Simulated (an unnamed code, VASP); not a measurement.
## Ca16S15: VASP beside the unnamed code

Aim: how closely do two programs agree when they are given the same cell, functional and k mesh? The cell is taken from a series of runs on this material, whose earlier steps may have relaxed, scaled, displaced or heated it; both programs get it as it stands.

Method: plane waves, with VASP 6.6.1 beside it; LDA, in the unnamed code.

## Step 1: Starting point

The cell holds 31 atoms: 16 Ca and 15 S. Cell: a = 9.848 Å, b = 9.848 Å, c = 9.848 Å, α = 109.5°, β = 109.5°, γ = 109.5°. It derives from CaS. Nearest the centre at fractional (0.500, 0.500, 0.500): Ca4 at 3.04 Å, Ca13 at 3.04 Å, Ca6 at 3.04 Å, Ca2 at 3.04 Å, Ca5 at 3.04 Å, Ca16 at 3.04 Å, S19 at 3.97 Å, S17 at 3.97 Å. The cell carries charge +2.

## Step 2: VASP: G0W0 gap, LDA

Quasiparticle shifts depend on high empty states and on the cores, so they are the hardest test of two PAW sets.

Lines of VASP's logs that name or quote its potential files are left out.

The run reads the wave functions of an earlier VASP run, which isn't shown here.

INCAR

```
SYSTEM = Ca16S15
PREC = Accurate
ENCUT = 300
ISMEAR = 0
SIGMA = 0.01
LREAL = Auto
GGA = CA
NELECT = 248
NBANDS = 469
ALGO = EVGW0
NELMGW = 1
ENCUTGW = 50
NOMEGA = 64
PRECFOCK = Fast
NBANDSGW = 132
LWAVE = .FALSE.
LCHARG = .FALSE.
```

POSCAR

```
Ca16S15
1.0
   -5.6860000000      5.6860000000      5.6860000000
    5.6860000000     -5.6860000000      5.6860000000
    5.6860000000      5.6860000000     -5.6860000000
Ca S
16 15
Direct
    0.0000000000      0.0000000000      0.0000000000
    0.2323337041      0.2323337041      0.5000000000
    0.5000000000      0.5000000000      0.0000000000
    0.7676662959      0.7676662959      0.5000000000
    0.2323337041      0.5000000000      0.2323337041
    0.5000000000      0.7676662959      0.7676662959
    0.7500000000      0.0000000000      0.2500000000
    0.0000000000      0.2500000000      0.7500000000
    0.5000000000      0.0000000000      0.5000000000
    0.7500000000      0.2500000000      0.0000000000
    0.0000000000      0.5000000000      0.5000000000
    0.2500000000      0.7500000000      0.0000000000
    0.7676662959      0.5000000000      0.7676662959
    0.0000000000      0.7500000000      0.2500000000
    0.2500000000      0.0000000000      0.7500000000
    0.5000000000      0.2323337041      0.2323337041
    0.7467159146      0.7467159146      0.9934318291
    0.0000000000      0.0000000000      0.5000000000
    0.2532840854      0.2532840854      0.0065681709
    0.7467159146      0.9934318291      0.7467159146
    0.0065681709      0.2532840854      0.2532840854
    0.2532840854      0.5000000000      0.7467159146
    0.5000000000      0.7467159146      0.2532840854
    0.0000000000      0.5000000000      0.0000000000
    0.2532840854      0.7467159146      0.5000000000
    0.5000000000      0.0000000000      0.0000000000
    0.7467159146      0.2532840854      0.5000000000
    0.2532840854      0.0065681709      0.2532840854
    0.5000000000      0.2532840854      0.7467159146
    0.7467159146      0.5000000000      0.2532840854
    0.9934318291      0.7467159146      0.7467159146
```

KPOINTS

```
Automatic mesh
0
Gamma
2 2 2
0 0 0
```

PAW data sets: Ca_sv_GW and S_GW (LDA family, release 64).

Started as:

```
$ export OMP_NUM_THREADS=3
$ mpirun -np 1 vasp_std
```

Numbers of over 12 decimals in the logs are rounded to 6 here.

The log of the run:

```text
[banner, memory and clock lines left out]
running    1 mpi-ranks, on    1 nodes
[...]
Offloading initialized ...    1 GPUs detected
[...]
|                                                                             |
|           W    W    AA    RRRRR   N    N  II  N    N   GGGG   !!!           |
|           W    W   A  A   R    R  NN   N  II  NN   N  G    G  !!!           |
|           W    W  A    A  R    R  N N  N  II  N N  N  G       !!!           |
|           W WW W  AAAAAA  RRRRR   N  N N  II  N  N N  G  GGG   !            |
|           WW  WW  A    A  R   R   N   NN  II  N   NN  G    G                |
|           W    W  A    A  R    R  N    N  II  N    N   GGGG   !!!           |
|                                                                             |
|     The default for ENCUTGWSOFT is different in this version of VASP.       |
|     please manually set ENCUTGWSOFT =50 in the INCAR file.                  |
|                                                                             |

[...]
132.713    0.000  161.403    0.000  206.456    0.000  287.250    0.000
 responsefunction array rank=     603
 LDA part: xc-table for (Slater(with rela. corr.)+CA(PZ))
 , standard interpolation

 allocating  64 responsefunctions rank=   603
 shmem allocating  64 responsefunctions rank=   603
 response function shared by NCSHMEM nodes    1
 Doing            64  frequencies on each core in blocks of            64
NQ=   1    0.0000    0.0000    0.0000,
|.........|.........|.........|.........|.........|.........|.........|.........
 performed       1055000 updates of chi_q(r,r)
 total number of BLAS operations       3071.56 Gflops
NQ=   2    0.5000    0.0000    0.0000,
|.........|.........|.........|.........|.........|.........|.........|.........
 performed       2482000 updates of chi_q(r,r)
 total number of BLAS operations       7046.52 Gflops
NQ=   3    0.5000    0.5000    0.5000,
|.........|.........|.........|.........|.........|.........|.........|.........
 performed       3537000 updates of chi_q(r,r)
 total number of BLAS operations       9947.33 Gflops
 resolving degeneracies of screened two electron integrals

 calculate QP shifts <psi_nk| G(iteration)W_0 |psi_nk>: iteration 1
 entering main loop
[key lines of the parts left out:]
E-fermi :   4.5946
```

Hardware: 1 × NVIDIA H100 80GB HBM3 (shared with other runs) with 1 MPI rank × 3 threads of AMD EPYC 7R13 (Zen 3), shared host.

Parts of OUTCAR (step 2):

```text
 QP shifts <psi_nk| G(iteration)W_0 |psi_nk>: iteration 1
 for sc-GW calculations column KS-energies equals QP-energies in previous step
 and V_xc(KS)=  KS-energies - (<T + V_ion + V_H > + <T+V_H+V_ion>^1  + <V_x>^1)
 k-point   1 :       0.0000    0.0000    0.0000
  band No.  KS-energies  QP-energies   sigma(KS)   V_xc(KS)     V^pw_x(r,r')   Z            occupation Imag(sigma)
    ...
    121       3.0044       2.7215     -13.1345     -12.7612     -15.8090       0.7580       2.0000       0.1484
    122       3.6545       3.4883     -13.2877     -13.0705     -15.8079       0.7649       2.0000       0.1323
    123       3.6545       3.4883     -13.2877     -13.0705     -15.8079       0.7649       2.0000       0.1323
    124       3.6545       3.4883     -13.2877     -13.0705     -15.8079       0.7649       2.0000       0.1323
    125       5.5348       6.3276      -6.4605      -7.4569      -3.3685       0.7957       0.0000      -0.1410
    126       5.9806       7.6217      -8.4331     -10.4932      -5.2558       0.7967       0.0000      -0.1238
    127       5.9806       7.6217      -8.4331     -10.4932      -5.2558       0.7967       0.0000      -0.1238
    128       5.9806       7.6217      -8.4331     -10.4932      -5.2558       0.7967       0.0000      -0.1238
    ...

[... 3 further parts left out ...]
[key lines of the parts left out:]
E-fermi :   4.5946
```

## Step 3: unnamed code: G0W0 gap, LDA

The unnamed code runs on its PAW soft_1 files.

The same cell, functional (in two slightly different forms) and mesh now go to the unnamed code, which takes its cutoff from its data sets.

input.yaml

```yaml
crystal:
  lattice:
    - [-5.686, 5.686, 5.686]
    - [5.686, -5.686, 5.686]
    - [5.686, 5.686, -5.686]
  atoms:
    - { symbol: Ca, position: [0.0, 0.0, 0.0] }
    - { symbol: Ca, position: [0.2323337041, 0.2323337041, 0.5] }
    - { symbol: Ca, position: [0.5, 0.5, 0.0] }
    - { symbol: Ca, position: [0.7676662959, 0.7676662959, 0.5] }
    - { symbol: Ca, position: [0.2323337041, 0.5, 0.2323337041] }
    - { symbol: Ca, position: [0.5, 0.7676662959, 0.7676662959] }
    - { symbol: Ca, position: [0.75, 0.0, 0.25] }
    - { symbol: Ca, position: [0.0, 0.25, 0.75] }
    - { symbol: Ca, position: [0.5, 0.0, 0.5] }
    - { symbol: Ca, position: [0.75, 0.25, 0.0] }
    - { symbol: Ca, position: [0.0, 0.5, 0.5] }
    - { symbol: Ca, position: [0.25, 0.75, 0.0] }
    - { symbol: Ca, position: [0.7676662959, 0.5, 0.7676662959] }
    - { symbol: Ca, position: [0.0, 0.75, 0.25] }
    - { symbol: Ca, position: [0.25, 0.0, 0.75] }
    - { symbol: Ca, position: [0.5, 0.2323337041, 0.2323337041] }
    - { symbol: S, position: [0.7467159146, 0.7467159146, -0.0065681709] }
    - { symbol: S, position: [0.0, 0.0, 0.5] }
    - { symbol: S, position: [0.2532840854, 0.2532840854, 0.0065681709] }
    - { symbol: S, position: [0.7467159146, -0.0065681709, 0.7467159146] }
    - { symbol: S, position: [0.0065681709, 0.2532840854, 0.2532840854] }
    - { symbol: S, position: [0.2532840854, 0.5, 0.7467159146] }
    - { symbol: S, position: [0.5, 0.7467159146, 0.2532840854] }
    - { symbol: S, position: [0.0, 0.5, 0.0] }
    - { symbol: S, position: [0.2532840854, 0.7467159146, 0.5] }
    - { symbol: S, position: [0.5, 0.0, 0.0] }
    - { symbol: S, position: [0.7467159146, 0.2532840854, 0.5] }
    - { symbol: S, position: [0.2532840854, 0.0065681709, 0.2532840854] }
    - { symbol: S, position: [0.5, 0.2532840854, 0.7467159146] }
    - { symbol: S, position: [0.7467159146, 0.5, 0.2532840854] }
    - { symbol: S, position: [-0.0065681709, 0.7467159146, 0.7467159146] }
total_charge: 2
kpoints:
  mp_grid: { grid: [2, 2, 2] }
hamiltonian:
  xc: lda
  pseudopotentials: { kind: paw, paw: { folder: soft_1 }, xc_functional: pbe }
scf:
  occupations: { method: fixed }
gw:
  n_empty_bands: 345
  ecut_chi: 50
  qp_bands: [v5, c5]
  qp_kpoints: band_edges
  screening: { model: contour_deformation }
```

Started as:

```
$ dft run input.yaml --threads 4 --pin off --max-ram 17510MiB --backend cpu --events-out ev --progress --plain --runs-dir out
```

The log of the run:

```text
Engine: dft, aarch64-unknown-linux-gnu
Pseudopotentials: kind: paw
Pseudopotential: Ca, paw, valence charge 10, recommended cutoff 420 eV (normal), soft_1/Ca.paw
Pseudopotential: S, paw, valence charge 6, recommended cutoff 420 eV (normal), soft_1/S.paw
Functional definition: SPW92
  exchange = slater_x
  correlation = pw_c
Crystal: 31 atoms, lattice volume = 735.327 Å³
Basis set: ecut = 420 eV, 14363 PW (Γ)
Bands: 155, of which v1, the nominal top of the filled ones, is band 124 counted from 1 (123 counted from 0)
Symmetry: 48 space group operations
Space group: Im-3m (ITA 229), of the structure as read, at distance tolerance 9.0e-5 Å
k-points: 3 of 8
Non-local potential: Ca, projectors of the file, l = 0: 3, l = 1: 2, l = 2: 2
Non-local potential: S, projectors of the file, l = 0: 2, l = 1: 2, l = 2: 1
PAW form: soft (Blöchl's): semilocal exchange-correlation on the pseudo side does not see the compensation charge
PAW frozen core: Ca, regenerated for the run's functional, and the local potential with it (the file was generated under x = pbe(κ = 0.804, μ = 0.219515), c = pbe(β = 0.066725))
PAW frozen core: S, regenerated for the run's functional, and the local potential with it (the file was generated under x = pbe(κ = 0.804, μ = 0.219515), c = pbe(β = 0.066725))
PAW one-centre angular grid: Ca, 110 points (default); XC on 64 Gauss nodes
PAW one-centre angular grid: S, 110 points (default); XC on 64 Gauss nodes
Initial density: superposition of atomic densities (chi_scale 0.1, normalization cell, long waves kept (reshape's long-wave potential 0.06 eV rms))
Initial wavefunctions: pseudopotential atomic-orbital guess
Functional: x = slater, c = lda
SCF iter   1: F=—  HF=-41495.763248 eV  |F-HF|=—  |Δ(HF+E_count)|=         —  Δρ=4.20e-2  dr2=2.02e1  ethr=3.10e-3  ⟨swp⟩=5.7  Hψ=1547  notcnv=0  defer=82
preconditioner: auto → Resta (q_TF=auto, 2.276 Å⁻¹)  ε∞=4.9  [insulator: Δε(μ)=1.652 eV  Ē_g=7.636 eV  n_scr=140 (ndim 8)  ℏωp=15.0 eV  f_vac=0.000  ε∞_Penn≈4.9]
SCF iter   2: F=—  HF=-41488.923753 eV  |F-HF|=—  |Δ(HF+E_count)|=    6.84e0  Δρ=1.79e-2  dr2=4.64e0  ethr=3.10e-3  ⟨swp⟩=3.7  Hψ=926  notcnv=0  defer=76
SCF iter   3: F=—  HF=-41487.277807 eV  |F-HF|=—  |Δ(HF+E_count)|=    1.65e0  Δρ=6.60e-3  dr2=6.92e-1  ethr=1.87e-3  ⟨swp⟩=3.0  Hψ=732  notcnv=0  defer=79
SCF iter   4: F=—  HF=-41487.090535 eV  |F-HF|=—  |Δ(HF+E_count)|=   1.87e-1  Δρ=1.35e-3  dr2=4.47e-2  ethr=2.79e-4  ⟨swp⟩=3.3  Hψ=652  notcnv=0  defer=81
SCF iter   5: F=—  HF=-41487.091050 eV  |F-HF|=—  |Δ(HF+E_count)|=   5.14e-4  Δρ=5.31e-4  dr2=5.97e-3  ethr=1.80e-5  ⟨swp⟩=2.7  Hψ=601  notcnv=0  defer=83
SCF iter   6: F=—  HF=-41487.093284 eV  |F-HF|=—  |Δ(HF+E_count)|=   2.23e-3  Δρ=1.41e-4  dr2=3.49e-4  ethr=2.41e-6  ⟨swp⟩=3.0  Hψ=594  notcnv=0  defer=83
SCF iter   7: F=—  HF=-41487.093569 eV  |F-HF|=—  |Δ(HF+E_count)|=   2.85e-4  Δρ=5.43e-5  dr2=2.43e-5  ethr=1.41e-7  ⟨swp⟩=2.0  Hψ=718  notcnv=0  defer=80
SCF iter   8: F=—  HF=-41487.093578 eV  |F-HF|=—  |Δ(HF+E_count)|=   8.77e-6  Δρ=1.27e-5  dr2=1.27e-6  ethr=9.79e-9  ⟨swp⟩=2.0  Hψ=783  notcnv=0  defer=79
SCF iter   9: F=-41487.093578 eV  HF=-41487.093578 eV  |F-HF|=3.78e-8  |Δ(HF+E_count)|=   5.51e-7  Δρ=2.32e-6  dr2=3.27e-8  ethr=4.03e-11  ⟨swp⟩=23.7  Hψ=3721  notcnv=0
SCF 1 converged in 9 iterations: F = -41487.093578 eV  dr2 = 3.27e-8
  greatest PAW one-centre occupation: 0.996 electrons in one spin orbital (limit 2), on the Ca atom at site 15 (counted from 0), in its partial waves of l = 0
NSCF: frozen V_eff on 3 k-points
G₀W₀ screening: q 1/3
[... further progress lines ...]
NSCF: frozen V_eff on 1 k-points
SCF converged after 9 iterations
Free energy (F): -41487.093578 eV
Harris-Foulkes:  -41487.093578 eV  (|F-HF|=3.78e-8)
Internal energy: -41487.093578 eV  (E = F + TS)
E sigma→0 (E₀):  -41487.093578 eV
Fermi energy:    5.505707 eV
--- Per-component energies (eV) ---
  E_band       = -2233.793513
  E_kinetic    = 5642.309210
  E_local      = -13874.895896  (includes V_loc(G=0)·N_el)
  E_nonlocal   = 2018.864986
  E_hartree    = 4538.939112
  E_xc         = -3342.599382
  E_vxc        = -3771.364324  (∫ρ·V_xc dr)
  E_paw        = -21819.233020  (= ΣΔE_a)
  E_vpaw       = -1326.577806  (= ΣTr[D̂ρ^β])
  E_aug_tail   = -0.000044  (compensation charges beyond the density's cutoff)
  E_ewald      = -14657.307166
  E_core_change = 6.828622  (= ΣΔE_core)
  E_smearing   = -0.000000  (= −TS)
  E_closure    = -0.000000  (closes the sum)
  E_deformation_potential = 28.329577  (in the stress; not in F)
  Σ components = -41487.093578   (vs F -41487.093578, Δ=0.00e0)
--- Band table (eV) ---
  k-point 0: bands = [... 120 lower, 4.8568, 5.5057, 5.5057, 5.5057, 7.3796, 7.8296, 7.8296, 7.8296, ... 27 higher]
  k-point 1: bands = [... 120 lower, 5.0209, 5.0584, 5.0618, 5.1621, 7.5350, 8.3829, 8.6244, 8.7878, ... 27 higher]
  k-point 2: bands = [... 120 lower, 5.1419, 5.2164, 5.2164, 5.2164, 7.4123, 8.5106, 8.5106, 8.5106, ... 27 higher]
--- G₀W₀: contour deformation, 6 samples at zero and on the imaginary axis and 2 off it, 8 q-points, 345 empty bands' worth ---
  eigenvalues of the whole cell's RPA ε∞ on this k-mesh (on a slab, of 1 + 4πα/V) = 4.8742, 4.8742, 4.8742; static W/v taken at q = 0 is 0.205161
  bands read: the sum over 469 bands ends inside a degenerate multiplet in 2 slots, whose members it reads at an even weight; the widest, k=0: bands 468 to 470 (counted from 1) at 2/3 each
  gw.qp_kpoints: band_edges: 3 of 3 stored k-points solved, in 1 pass; an edge of the gap read off the rows below is read off those points alone
    ik  band        ε_KS         Σx   Σc(E_QP)       V_xc       Z   E_QP_lin       E_QP  E_QP is
     0   120      4.8568   -17.6596     2.7631   -14.6216  0.7599     4.5806     4.5819  root
     0   121      4.8568   -17.6596     2.7631   -14.6216  0.7599     4.5806     4.5819  root
     0   122      5.5057   -17.7794     2.5669   -15.0499  0.7667     5.3427     5.3430  root
     0   123      5.5057   -17.7794     2.5669   -15.0499  0.7667     5.3427     5.3430  root
     0   124      5.5057   -17.7794     2.5669   -15.0499  0.7667     5.3427     5.3430  root
     0   125      7.3796    -4.0087    -3.3324    -8.0955  0.7997     8.1453     8.1340  root
     0   126      7.8296    -5.7080    -3.6571   -10.9295  0.8025     9.4426     9.3940  root
     0   127      7.8296    -5.7080    -3.6571   -10.9295  0.8025     9.4426     9.3940  root
     0   128      7.8296    -5.7080    -3.6571   -10.9295  0.8025     9.4426     9.3940  root
     0   129      9.4823    -5.7647    -3.9405   -11.1415  0.7849    10.9756    10.9187  root
     1   120      4.8465   -17.3422     2.6751   -14.4998  0.7586     4.6788     4.6792  root
     1   121      5.0209   -17.4269     2.6349   -14.6445  0.7608     4.8730     4.8734  root
     1   122      5.0584   -17.4909     2.6093   -14.7624  0.7617     4.9390     4.9393  root
     1   123      5.0618   -17.2475     2.5828   -14.4719  0.7635     4.8684     4.8690  root
     1   124      5.1621   -17.3486     2.5546   -14.6180  0.7648     4.9856     4.9861  root
     1   125      7.5350    -4.2203    -3.2970    -8.3096  0.7964     8.3403     8.3272  root
     1   126      8.3829    -5.8508    -3.8118   -11.2580  0.7964    10.0359     9.9784  root
     1   127      8.6244    -6.3663    -3.8629   -11.9137  0.7944    10.3784    10.3089  root
     1   128      8.7878    -6.1452    -3.9126   -11.6996  0.7918    10.4968    10.4296  root
     1   129      8.8589    -6.4490    -3.8968   -12.0377  0.7925    10.6237    10.5508  root
     2   120      5.1419   -17.5296     2.6345   -14.6883  0.7626     4.9344     4.9351  root
     2   121      5.1419   -17.5296     2.6345   -14.6883  0.7626     4.9344     4.9351  root
     2   122      5.2164   -17.6542     2.6480   -14.8041  0.7639     5.0137     5.0143  root
     2   123      5.2164   -17.6542     2.6480   -14.8041  0.7639     5.0137     5.0143  root
     2   124      5.2164   -17.6542     2.6480   -14.8041  0.7639     5.0137     5.0143  root
     2   125      7.4123    -4.1379    -3.3070    -8.2643  0.7982     8.2453     8.2317  root
     2   126      8.5106    -5.9247    -3.9864   -11.6369  0.7957    10.3147    10.2364  root
     2   127      8.5106    -5.9247    -3.9864   -11.6369  0.7957    10.3147    10.2364  root
     2   128      8.5106    -5.9247    -3.9864   -11.6369  0.7957    10.3147    10.2364  root
     2   129      8.5810    -5.9127    -3.9102   -11.5228  0.7977    10.3512    10.2809  root
```

It took 2.5 min on 4 threads of Arm Neoverse V1, shared host; peak memory 3.7 GiB.

The column dr2 measures how far the density is from self-consistency, as an energy; F and HF (Harris–Foulkes) agree once it is small.

## Step 4: Comparison

Known differences besides the potentials themselves: the two LDA forms differ slightly; fixed occupations in the unnamed code, narrow Gaussian smearing in VASP; the cutoff is 420 eV in the unnamed code and 300 eV in VASP (PREC = Accurate, projectors in real space); VASP's log shows a relativistic correction to its local exchange, the unnamed code's none; the unnamed code integrates over frequency by contour deformation, VASP on a grid of NOMEGA points; the unnamed code's G0W0 levels solve the quasiparticle equation, VASP's are linearised. Total energies have different zeros and are not compared.

Both answers:

```csv
quantity,unnamed code,VASP,difference
G0W0 gap on the mesh (eV),2.79,2.84,-0.05
Kohn-Sham gap under it (eV),1.87,1.88,-0.01
```

The cell carries a charge of +2 e against a uniform background, so its pressure also hangs on how the neutralising background is counted, and in a defect's cell a gap may be the spacing between its levels.

## Step 5: Results

| Quantity | Value |
| --- | --- |
| difference in G0W0 gap on the mesh (G0W0 gap, LDA) | -0.048 eV |

In words: The difference in G0W0 gap on the mesh is -0.048 eV (G0W0 gap, LDA). How closely two codes agree says nothing of how well the functional describes the real material.

## Correction: the frequency grid was too coarse

VASP gave no warning about it, but the frequency grid of VASP's run of step 2 is coarse. NOMEGA = 64 has to cover frequencies up to 287 eV, and near 10 eV its points are 0.74 eV apart. Unless CSHIFT is set, fewer frequencies also mean a wider broadening of the response, and a wide broadening shifts the quasiparticle levels.

The rerun takes more frequencies, sets the end of the grid's dense part (OMEGAMAX), and fixes CSHIFT so that grid and broadening can be tested one at a time. After a fresh ground state and empty bands, the GW step runs with these changes:

```diff
-NBANDS = 469
+NBANDS = 475
-NOMEGA = 64
+NOMEGA = 384
+MAXMEM = 1400
+OMEGAMAX = 30
+CSHIFT = 0.2
```

MAXMEM only caps each rank's memory. NBANDS is rounded up to a multiple of the ranks. Started by `mpirun -np 25 vasp_std`, it gives these band edges in OUTCAR:

```text
 k-point   1 :       0.0000    0.0000    0.0000
  band No.  KS-energies  QP-energies   sigma(KS)   V_xc(KS)     V^pw_x(r,r')   Z            occupation Imag(sigma)
    ...
    124       3.6544       3.4922     -13.2829     -13.0708     -15.8080       0.7643       2.0000       0.0408
    125       5.5352       6.2919      -6.5011      -7.4551      -3.3682       0.7933       0.0000      -0.0440
```

One finer run alone wouldn't show convergence, so it is part of a series:

| run | NOMEGA | OMEGAMAX (eV) | CSHIFT (eV) | spacing near 10 eV (eV) | gap (eV) |
| --- | --- | --- | --- | --- | --- |
| first run | 64 | default | default | 0.74 | 2.839 |
| the same again | 64 | default | default | 0.74 | 2.841 |
| test | 192 | 30 | 0.4 | 0.30 | 2.818 |
| test | 192 | 30 | 0.2 | 0.30 | 2.799 |
| rerun | 384 | 30 | 0.2 | 0.15 | 2.800 |

Doubling the grid from 192 to 384 points moves the gap by 1 meV. Halving the broadening from 0.4 to 0.2 eV moves it by 19 meV. That leaves about 0.02 eV of doubt from the frequency integration. The first run was on 1 × NVIDIA H100 80GB HBM3 (shared with other runs) with 1 MPI rank × 3 threads of AMD EPYC 7R13 (Zen 3), shared host. The new runs used another build of VASP 6.6.1, on 25 MPI ranks of AMD EPYC (Zen 3) in a virtual machine, shared host.

The quasiparticle gap on this mesh is 2.80 eV, not 2.84 eV: the first grid put it 0.04 eV (1 %) too high. The GW correction to the starting gap is +0.92 eV in place of +0.96 eV. Any other number that rests on VASP's first quasiparticle levels is still that of the coarse grid. Convergence in the bands, the response cutoff and the k mesh is a separate matter, which this test doesn't settle.

Beside the unnamed code, whose run is unchanged:

| quantity (eV) | unnamed code | VASP, first | VASP, rerun | difference, first | difference, rerun |
| --- | --- | --- | --- | --- | --- |
| G0W0 gap | 2.79 | 2.84 | 2.80 | -0.05 | -0.01 |

The two programs' G0W0 gaps were 0.05 eV apart, and now are 0.01 eV apart. Most of the first difference came from VASP's frequency grid.

[Lines on the potential files, build, host, timing and source positions are cut from VASP's logs without a mark.]

[Logs are printed without paths, hosts, clocks, repeated set-up lines and the standing remarks that a program may print on its own settings, such as how far it seeks lower states.]

[Hosts, paths, dates, database ids (printed as entryN), source tags and the programs' standing remarks are cut or masked in the printed files.]

[VASP runs that did not converge can be left out without a line of their own.]
